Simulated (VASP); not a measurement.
# NaRuS3 in VASP: notebook, part 2 of 3

VASP 6.6.1.

### Step 3. Single point, PBE

This run uses another cell than the first one, of 20.69 Å³/atom.

File INCAR:

```
SYSTEM = NaRuS3
PREC = Accurate ; ENCUT = 520
EDIFF = 1E-6 ; ISMEAR = 0
SIGMA = 0.1 ; LREAL = .False.
LASPH = .True. ; NELM = 100
ALGO = Normal ; ISIF = 2
LWAVE = .False. ; LCHARG = .False.
GGA = PE ; NBANDS = 28
```

File KPOINTS:

```
Automatic mesh
0
Gamma
  8 8 8
  0 0 0
```

File POSCAR:

```
NaRuS3
1.0
    4.6946334417      0.0000000000      0.0000000000
    0.0000000000      4.6946334417      0.0000000000
    0.0000000000      0.0000000000      4.6946334417
Na Ru S
1 1 3
Direct
    0.0000000000      0.0000000000      0.0000000000
    0.5000000000      0.5000000000      0.5000000000
    0.5000000000      0.5000000000      0.0000000000
    0.5000000000      0.0000000000      0.5000000000
    0.0000000000      0.5000000000      0.5000000000
```

Potentials or basis: VASP PAW PBE potentials, release 64 (Na_pv, Ru_pv, S).

Started as:

```console
$ cat potpaw_PBE.64/Na_pv/POTCAR potpaw_PBE.64/Ru_pv/POTCAR potpaw_PBE.64/S/POTCAR > POTCAR
$ mpirun -np 1 vasp_std > vasp.out
```

OUTCAR:

```text
SYSTEM = NaRuS3
   PREC = Accurate
   ENCUT = 520
   EDIFF = 1E-6
   ISMEAR = 0
   LREAL = .False.
   LASPH = .True.
   NELM = 100
   ISIF = 2
   GGA = PE

 ion  position               nearest neighbor table
   1  0.000  0.000  0.000-
   2  0.500  0.500  0.500-   3 2.35   4 2.35   5 2.35   3 2.35   4 2.35   5 2.35
   3  0.500  0.500  0.000-   2 2.35   2 2.35
   4  0.500  0.000  0.500-   2 2.35   2 2.35
   5  0.000  0.500  0.500-   2 2.35   2 2.35

  LATTYP: Found a simple cubic cell.
 ALAT       =     4.6946334417

  Lattice vectors:

 A1 = (   4.6946334417,   0.0000000000,   0.0000000000)
 A2 = (   0.0000000000,   4.6946334417,   0.0000000000)
 A3 = (   0.0000000000,   0.0000000000,   4.6946334417)

Analysis of symmetry for initial positions (statically):
=====================================================================
 Subroutine PRICEL returns:
 Original cell was already a primitive cell.

 Routine SETGRP: Setting up the symmetry group for a
 simple cubic supercell.

 Subroutine GETGRP returns: Found 48 space group operations
 (whereof 48 operations were pure point group operations)
 out of a pool of 48 trial point group operations.

The static configuration has the point symmetry O_h .

Analysis of symmetry for dynamics (positions and initial velocities):
=====================================================================
 Subroutine PRICEL returns:
 Original cell was already a primitive cell.

 Routine SETGRP: Setting up the symmetry group for a
 simple cubic supercell.

 Subroutine GETGRP returns: Found 48 space group operations
 (whereof 48 operations were pure point group operations)
 out of a pool of 48 trial point group operations.

The dynamic configuration has the point symmetry O_h .

 Subroutine INISYM returns: Found 48 space group operations
 (whereof 48 operations are pure point group operations),
 and found     1 'primitive' translations

----------------------------------------------------------------------------------------

                                     Primitive cell

  volume of cell :     103.4678

  direct lattice vectors                    reciprocal lattice vectors
     4.694633442  0.000000000  0.000000000     0.213009176  0.000000000  0.000000000
     0.000000000  4.694633442  0.000000000     0.000000000  0.213009176  0.000000000
     0.000000000  0.000000000  4.694633442     0.000000000  0.000000000  0.213009176

  length of vectors
     4.694633442  4.694633442  4.694633442     0.213009176  0.213009176  0.213009176

  position of ions in fractional coordinates (direct lattice)
     0.000000000  0.000000000  0.000000000
     0.500000000  0.500000000  0.500000000
     0.500000000  0.500000000  0.000000000
     0.500000000  0.000000000  0.500000000
     0.000000000  0.500000000  0.500000000

  ion indices of the primitive-cell ions
   primitive index   ion index
                 1           1
                 2           2
                 3           3
                 4           4
                 5           5

----------------------------------------------------------------------------------------

 KPOINTS: Automatic mesh

Automatic generation of k-mesh.
 Grid dimensions read from file:
 generate k-points for:    8    8    8

 Generating k-lattice:

  Cartesian coordinates                     Fractional coordinates (reciprocal lattice)
     0.026626147  0.000000000  0.000000000     0.125000000  0.000000000  0.000000000
     0.000000000  0.026626147  0.000000000     0.000000000  0.125000000  0.000000000
     0.000000000  0.000000000  0.026626147     0.000000000  0.000000000  0.125000000

  Length of vectors
     0.026626147  0.026626147  0.026626147

  Shift w.r.t. Gamma in fractional coordinates (k-lattice)
     0.000000000  0.000000000  0.000000000

 Subroutine IBZKPT returns following result:
 ===========================================

 Found     35 irreducible k-points:

 Following reciprocal coordinates:
            Coordinates               Weight
  0.000000  0.000000  0.000000      1.000000
  0.125000  0.000000  0.000000      6.000000
  0.250000  0.000000  0.000000      6.000000
  0.375000  0.000000  0.000000      6.000000
  0.500000  0.000000  0.000000      3.000000
  0.125000  0.125000  0.000000     12.000000
[... 16 lines left out ...]
  0.375000  0.375000  0.125000     24.000000
  0.500000  0.375000  0.125000     24.000000
 [... further k-points ...]
   k-points           NKPTS =     35   k-points in BZ     NKDIM =     35   number of bands    NBANDS=     28
   number of dos      NEDOS =    301   number of ions     NIONS =      5
   total plane-waves  NPLWV =  46656
   dimension x,y,z NGX =    36 NGY =   36 NGZ =   36
   dimension x,y,z NGXF=    72 NGYF=   72 NGZF=   72
   ions per type =               1   1   3
   NGX,Y,Z   is equivalent  to a cutoff of  12.75, 12.75, 12.75 a.u.
   NGXF,Y,Z  is equivalent  to a cutoff of  25.50, 25.50, 25.50 a.u.
 SYSTEM =  NaRuS3
   PREC   = accura    normal or accurate (medium, high low for compatibility)
   ISTART =      0    job   : 0-new  1-cont  2-samecut
   ICHARG =      2    charge: 1-file 2-atom 10-const
   ISPIN  =      1    spin polarized calculation?
   LNONCOLLINEAR =      F non collinear calculations
   LSORBIT =      F    spin-orbit coupling
   LASPH  =      T    aspherical Exc in radial PAW
   ENCUT  =  520.0 eV  38.22 Ry    6.18 a.u.   8.73  8.73  8.73*2*pi/ulx,y,z
   NELM   =    100;   NELMIN=  2; NELMDL= -5     # of ELM steps
   EDIFF  = 0.1E-05   stopping-criterion for ELM
   LREAL  =      F    real-space projection
   EDIFFG = 0.1E-04   stopping-criterion for IOM
   NSW    =      0    number of steps for IOM
   IBRION =     -1    ionic relax: 0-MD 1-quasi-New 2-CG
   NFREE  =      0    steps in history (QN), initial steepest desc. (CG)
   ISIF   =      2    stress and relaxation
   ISYM   =      2    0-nonsym 1-usesym 2-fastsym
   POTIM  = 0.5000    time-step for ionic-motion
   TEBEG  =    0.0;   TEEND  =   0.0 temperature during run
   PSTRESS=    0.0 pullay stress
   NELECT =      39.0000    total number of electrons
   NUPDOWN=      -1.0000    fix difference up-down
   EMIN   =  10.00;   EMAX   =-10.00  energy-range for DOS
   EFERMI =   0.00;   METHOD = LEGACY
   ISMEAR =     0;   SIGMA  =   0.10  broadening in eV -4-tet -1-fermi 0-gaus
   EFERMI_NEDOS =   21; number of points for ismear=-14 and -15
   IALGO  =     38    algorithm
   IMIX   =      4    mixing-type and parameters
     AMIX     =   0.40;   BMIX     =  1.00
     AMIX_MAG =   1.60;   BMIX_MAG =  1.00
  volume/ion in A,a.u.               =      20.69       139.65
  Fermi-wavevector in a.u.,A,eV,Ry     =   1.182573  2.234739 19.027465  1.398479
  Thomas-Fermi vector in A             =   2.318825
   LORBIT       =      0    0 simple, 1 ext, 2 COOP (PROOUT), +10 PAW based schemes
   GGA     = PE    functional components
   LHFCALC =     F    Hartree Fock is set to
   AEXX    =    0.0000 exact exchange contribution
   IVDW    =     0    specifies the selected vdW correction
   LEPSILON=     F    determine dielectric tensor
   LRPA    =     F    only Hartree local field effects (RPA)
 non-spin polarized calculation
 Gauss-broadening in eV      SIGMA  =   0.10
  energy-cutoff  :      520.00
  volume of cell :      103.47
 maximum number of plane-waves:      2809
 NGX is ok and might be reduce to    36
   NGX = 17   NGY = 17   NGZ = 17

 number of electron      39.0000017 magnetization

 Free energy of the ion-electron system (eV)
  ---------------------------------------------------
  ext. energy  EPLUGINS =         0.00000000
  ---------------------------------------------------
  free energy    TOTEN  =       -23.01420985 eV

  energy without entropy =      -22.96852445  energy(sigma->0) =      -22.99136715

 E-fermi :   4.0502     XC(G=0):  -9.4518

 val. band max:        4.0486248253   @ k =   0.3750   0.2500   0.0000
 cond. band min:       4.0632141059   @ k =   0.5000   0.5000   0.0000
 fundamental gap:      0.0145892807
 Fermi energy:         4.0501947043

 k-point     1 :       0.0000    0.0000    0.0000
  band No.  band energies     occupation
      1     -39.2788      2.00000
      2     -39.2788      2.00000
      3     -39.2788      2.00000
      4     -19.5758      2.00000
      5     -19.5758      2.00000
      6     -19.5758      2.00000
[... 20 lines left out ...]
     27      10.3508      0.00000
[... 691 lines left out ...]
      6     -19.5757      2.00000
[... 20 lines left out ...]
     27      12.0368      0.00000
     28      12.3038      0.00000

 [... further k-points ...]
[... 5 lines left out ...]
  --------------------------------------------------------------------------------------
  -------------------------------------------------------------------------------------
  Total       -0.0857465     -0.0857465     -0.0857465      0.0000000      0.0000000     -0.0000000
  in kB       -1.3277674     -1.3277674     -1.3277674      0.0000000      0.0000000     -0.0000000
  external PRESSURE =      -1.3277674 kB  Pullay stress =       0.0000000 kB

 VOLUME and BASIS-vectors are now :
 -----------------------------------------------------------------------------
  energy-cutoff  :      520.00
  volume of cell :      103.47
      direct lattice vectors                 reciprocal lattice vectors
     4.694633442  0.000000000  0.000000000     0.213009176  0.000000000  0.000000000
     0.000000000  4.694633442  0.000000000     0.000000000  0.213009176  0.000000000
     0.000000000  0.000000000  4.694633442     0.000000000  0.000000000  0.213009176

 POSITION                                       TOTAL-FORCE (eV/Angst)
 -----------------------------------------------------------------------------------
      0.00000      0.00000      0.00000         0.000000      0.000000      0.000000
      2.34732      2.34732      2.34732         0.000000      0.000000      0.000000
      2.34732      2.34732      0.00000         0.000000      0.000000      0.000000
      2.34732      0.00000      2.34732         0.000000      0.000000      0.000000
      0.00000      2.34732      2.34732         0.000000      0.000000      0.000000
 -----------------------------------------------------------------------------------
    total drift:                                0.000000      0.000000      0.000000

  FREE ENERGIE OF THE ION-ELECTRON SYSTEM (eV)
  ---------------------------------------------------
  free  energy   TOTEN  =       -23.0142098508 eV

  energy  without entropy=      -22.9685244533  energy(sigma->0) =      -22.99136715
```

Run time: 47 s. Hardware: 1 thread of Intel Xeon 6975P-C (Granite Rapids), shared host; peak memory 0.25 GiB.

What came out:

```yaml
Free_energy: -23.0142 eV
Pressure: -0.1 GPa
Band_gap_on_the_k_mesh: zero (an odd number of electrons rules out a gap without spin polarisation)
```

Levels at points of the mesh, in eV from the Fermi level:
```tsv
k point	band 15	band 16	band 17	band 18	band 19	band 20	band 21	band 22	band 23	band 24
(0.00, 0.00, 0.00)	-2.43	-1.14	-1.14	-1.14	-0.85	-0.85	-0.48	-0.48	-0.48	2.72
(0.50, 0.00, 0.00)	-2.66	-2.41	-1.67	-0.83	-0.69	-0.69	0.41	0.41	1.60	5.49
(0.50, 0.50, 0.00)	-2.88	-2.09	-2.09	0.01	0.25	0.28	0.44	0.44	5.44	5.68
(0.50, 0.50, 0.50)	-5.01	0.13	0.13	0.13	0.31	0.31	0.31	2.99	5.48	5.48
```

### Step 4. Relaxation of cell and atoms, PBE

This run uses another cell than the first one, of 16.67 Å³/atom.

File INCAR:

```
SYSTEM = NaRuS3
PREC = Accurate
ENCUT = 600
EDIFF = 1E-6
ISMEAR = 0
SIGMA = 0.1
LREAL = .False.
LASPH = .True.
NELM = 100
ALGO = Normal
ISIF = 3
LWAVE = .False.
LCHARG = .False.
GGA = PE
IBRION = 2
NSW = 90
EDIFFG = -0.04
```

File KPOINTS:

```
regular mesh
0
Gamma
  4 4 4
  0 0 0
```

POSCAR: that of step 3 with these lines changed.

```diff
@@ -2,5 +2,5 @@
 1.0
-    4.6946334417      0.0000000000      0.0000000000
-    0.0000000000      4.6946334417      0.0000000000
-    0.0000000000      0.0000000000      4.6946334417
+    4.3615221689      0.0000000000      0.0000000000
+    0.0000000000      4.3615221689      0.0000000000
+    0.0000000000      0.0000000000      4.3813680870
 Na Ru S
```

Started as:

```console
$ cat potpaw_PBE.64/Na_pv/POTCAR potpaw_PBE.64/Ru_pv/POTCAR potpaw_PBE.64/S/POTCAR > POTCAR
$ mpirun -np 1 vasp_std > vasp.out
```

Wall time 63 s (1 thread of Intel Xeon 6975P-C (Granite Rapids), shared host); peak memory 0.23 GiB.

The run converged. Its results:

- Free energy: -23.0495 eV
- Relaxed volume: 20.55 Å³/atom
- Relaxed cell: a = 4.680 Å, b = 4.680 Å, c = 4.692 Å, α = 90.00°, β = 90.00°, γ = 90.00°
- Space group after relaxing (to 0.1 Å): Pm-3m (No. 221)
- Energy gained by relaxing: 257.7 meV/atom
- Ionic steps: 3
- Pressure after relaxing: -0.2 GPa

Stress tensor (GPa, compression positive):
```
-0.13  0.00  0.00
 0.00 -0.13  0.00
 0.00  0.00 -0.24
```

Step by step:
```csv
step,energy change (eV),largest force (eV/Å),pressure (GPa),volume (Å³)
1,0.0000,0.0000,26.12,83.35
2,-0.7427,0.0000,-8.21,120.61
3,-1.2885,0.0000,-0.16,102.74
```

Final structure:
```
CELL_PARAMETERS angstrom
4.67961 0.00000 0.00000
0.00000 4.67961 0.00000
0.00000 0.00000 4.69176
ATOMIC_POSITIONS crystal
Na 0.00000 0.00000 0.00000
Ru 0.50000 0.50000 0.50000
S 0.50000 0.50000 0.00000
S 0.50000 0.00000 0.50000
S 0.00000 0.50000 0.50000
```

Levels at points of the mesh, in eV from the Fermi level:
```csv
k point,band 17,band 18,band 19,band 20,band 21,band 22
"(0.00, 0.00, 0.00)",-1.09,-1.09,-0.85,-0.84,-0.42,-0.42
"(0.50, 0.00, 0.00)",-1.63,-0.82,-0.64,-0.64,0.45,0.45
"(0.50, 0.50, 0.00)",-2.04,0.03,0.27,0.34,0.48,0.48
"(0.00, 0.00, 0.50)",-1.63,-0.82,-0.64,-0.64,0.43,0.43
"(0.50, 0.00, 0.50)",-2.05,0.03,0.28,0.34,0.46,0.48
"(0.50, 0.50, 0.50)",0.14,0.15,0.37,0.37,0.38,3.04
```

Caveat: the k points lie up to 0.34 Å⁻¹ apart in the final cell; the volume moved by over 15 % at a fixed basis, so the end points are rough; the highest band isn't always empty, so the run may have too few bands.

### Step 5. Relaxation of cell and atoms, PBE

This run uses another cell than the first one, of 16.64 Å³/atom.

File INCAR:

```
SYSTEM = NaRuS3
  PREC = Accurate
  ENCUT = 600
  EDIFF = 1E-6
  ISMEAR = 0
  SIGMA = 0.1
  LREAL = .FALSE.
  LASPH = .TRUE.
  NELM = 80
  ALGO = Normal
  ISIF = 3
  LWAVE = .FALSE.
  LCHARG = .FALSE.
  GGA = PE
  IBRION = 2
  NSW = 90
  EDIFFG = -0.04
```

File KPOINTS:

```
Automatic mesh
0
G
  4 4 4
  0 0 0
```

File POSCAR:

```
NaRuS3
1.0
    4.3477144454      0.0000000000      0.0000000000
    0.0000000000      4.3477144454      0.0000000000
    0.0000000000      0.0000000000      4.4021970826
Na Ru S
1 1 3
Direct
    0.0000000000      0.0000000000      0.0000000000
    0.5000000000      0.5000000000      0.5150000000
    0.5000000000      0.5000000000      0.9750000000
    0.0000000000      0.5000000000      0.4850000000
    0.5000000000      0.0000000000      0.4850000000
```

Started as:

```console
$ cat potpaw_PBE.64/Na_pv/POTCAR potpaw_PBE.64/Ru_pv/POTCAR potpaw_PBE.64/S/POTCAR > POTCAR
$ mpirun -np 1 vasp_std > vasp.out
```

Wall time 12 min (1 thread of Intel Xeon 6975P-C (Granite Rapids), shared host); peak memory 0.25 GiB.

The run converged. Its results:

| Item | Value |
| --- | --- |
| Free energy | -24.0326 eV |
| Relaxed volume | 21.79 Å³/atom |
| Relaxed cell | a = 4.391 Å, b = 4.391 Å, c = 5.651 Å, α = 90.00°, β = 90.00°, γ = 90.00° |
| Space group after relaxing (to 0.1 Å) | P4mm (No. 99) |
| Energy gained by relaxing | 482.9 meV/atom |
| Ionic steps | 56 |
| Pressure after relaxing | 0.1 GPa |
| Largest force after relaxing | 0.021 eV/Å |
| Band gap on the k mesh | zero (an odd number of electrons rules out a gap without spin polarisation) |

Forces in eV/Å, atoms in the order of the input:
```
Na   0.000  0.000  0.000
Ru   0.000  0.000 -0.007
S    0.000  0.000  0.021
S    0.000  0.000 -0.007
S    0.000  0.000 -0.007
```

Stress tensor (GPa, compression positive):
```
0.03 0.00 0.00
0.00 0.03 0.00
0.00 0.00 0.18
```

Step by step:
```csv
step,energy change (eV),largest force (eV/Å),pressure (GPa),volume (Å³)
1,0.0000,3.5285,28.30,83.21
3,-1.5217,1.4131,0.20,102.42
5,-1.6341,1.5080,-0.52,103.57
7,-1.8042,1.0213,-1.25,106.07
9,-1.8843,1.4924,-1.20,107.20
11,-2.0225,2.2369,-1.34,107.96
13,-2.0562,1.5581,-3.99,107.84
15,-2.2046,1.3549,-2.66,106.98
17,-2.3131,0.6299,-0.81,102.84
19,-2.3280,0.1549,1.04,101.08
21,-2.3567,0.1824,0.99,102.27
23,-2.3787,0.6566,2.15,107.23
25,-2.3949,0.0789,0.70,110.26
27,-2.4003,0.1651,0.02,110.78
29,-2.4014,0.1323,-0.20,110.87
31,-2.4034,0.0951,-0.34,110.56
33,-2.4047,0.1499,0.54,108.41
35,-2.4065,0.0671,0.19,109.12
37,-2.4073,0.1183,0.17,108.89
39,-2.4084,0.0611,-0.27,109.07
41,-2.4097,0.1195,-0.05,108.20
43,-2.4102,0.0464,0.16,107.88
45,-2.4109,0.0706,-0.07,108.29
47,-2.4121,0.0885,-0.13,108.44
49,-2.4125,0.1578,-0.14,108.57
51,-2.4132,0.1325,-0.06,108.57
53,-2.4138,0.0919,0.34,108.57
55,-2.4144,0.0589,0.17,108.72
56,-2.4147,0.0212,0.08,108.97
```

Final structure:
```cif
data_structure
_symmetry_space_group_name_H-M 'P 1'
_symmetry_Int_Tables_number 1
_cell_length_a 4.3913
_cell_length_b 4.3913
_cell_length_c 5.6507
_cell_angle_alpha 90.000
_cell_angle_beta 90.000
_cell_angle_gamma 90.000
_cell_volume 108.97
loop_
_atom_site_label
_atom_site_type_symbol
_atom_site_fract_x
_atom_site_fract_y
_atom_site_fract_z
_atom_site_occupancy
Na1 Na 0.00000 0.00000 0.04077 1
Ru1 Ru 0.50000 0.50000 0.56494 1
S1 S 0.50000 0.50000 0.95411 1
S2 S 0.00000 0.50000 0.45009 1
S3 S 0.50000 0.00000 0.45009 1
```

Levels at points of the mesh, in eV from the Fermi level:
| k point | band 17 | band 18 | band 19 | band 20 | band 21 | band 22 |
| --- | --- | --- | --- | --- | --- | --- |
| (0.00, 0.00, 0.00) | -2.23 | -0.59 | -0.59 | 1.29 | 1.29 | 1.58 |
| (0.50, 0.00, 0.00) | -2.03 | -1.92 | 0.18 | 0.62 | 0.63 | 1.16 |
| (0.50, 0.50, 0.00) | -2.08 | -0.80 | 0.02 | 0.20 | 0.20 | 0.96 |
| (0.00, 0.00, 0.50) | -2.22 | -0.59 | -0.59 | 1.15 | 1.15 | 1.52 |
| (0.50, 0.00, 0.50) | -1.73 | -0.78 | -0.58 | 0.62 | 0.91 | 1.80 |
| (0.50, 0.50, 0.50) | -0.69 | -0.46 | -0.46 | -0.04 | 0.96 | 1.50 |

Caveat: the k points lie up to 0.36 Å⁻¹ apart in the final cell, too coarse for converged energies and pressures of a metal; the volume moved by over 15 % at a fixed basis, so the end points are rough.

(Continued in part 3 of 3.)

The gap in the log of VASP goes by the Fermi energy; the results here count the filled bands.

Follow-up:

There is a warning in the output of one of the VASP runs behind these results (NaRuS3, PBE, 4×4×4 mesh):

```
Your highest band is occupied at some k-points! Unless you are
performing a calculation for an insulator or semiconductor, without
unoccupied bands, you have included TOO FEW BANDS!! Please increase
the parameter NBANDS in file INCAR to ensure that the highest band
is unoccupied at all k-points. It is always recommended to include
a few unoccupied bands to accelerate the convergence of
molecular-dynamics runs (even for insulators or semiconductors),
since the presence of unoccupied bands improves wavefunction
prediction and helps to suppress 'band-crossings'.
```

With 23 bands the highest one wasn't always empty. A run without an empty band can't tell whether further states should be occupied, and if they should, its results are off.

The run was repeated with this line in the INCAR, all else as before:

```
NBANDS = 33
```

The warning no longer appears.

|  | first run | second run |
| --- | --- | --- |
| energy per atom, σ → 0 (eV) | -4.6061 | -4.6061 |
| relaxed volume per atom (Å³) | 20.55 | 20.55 |
| relaxed length of the first cell vector (Å) | 4.680 | 4.680 |
| relaxed length of the third cell vector (Å) | 4.692 | 4.692 |

Here the values hardly move, which could only be known by checking.

Both runs used VASP 6.6.1, the later one in a build with local bug fixes. The second took 101 s on one core of an Intel Xeon 6975P-C, on a shared host.
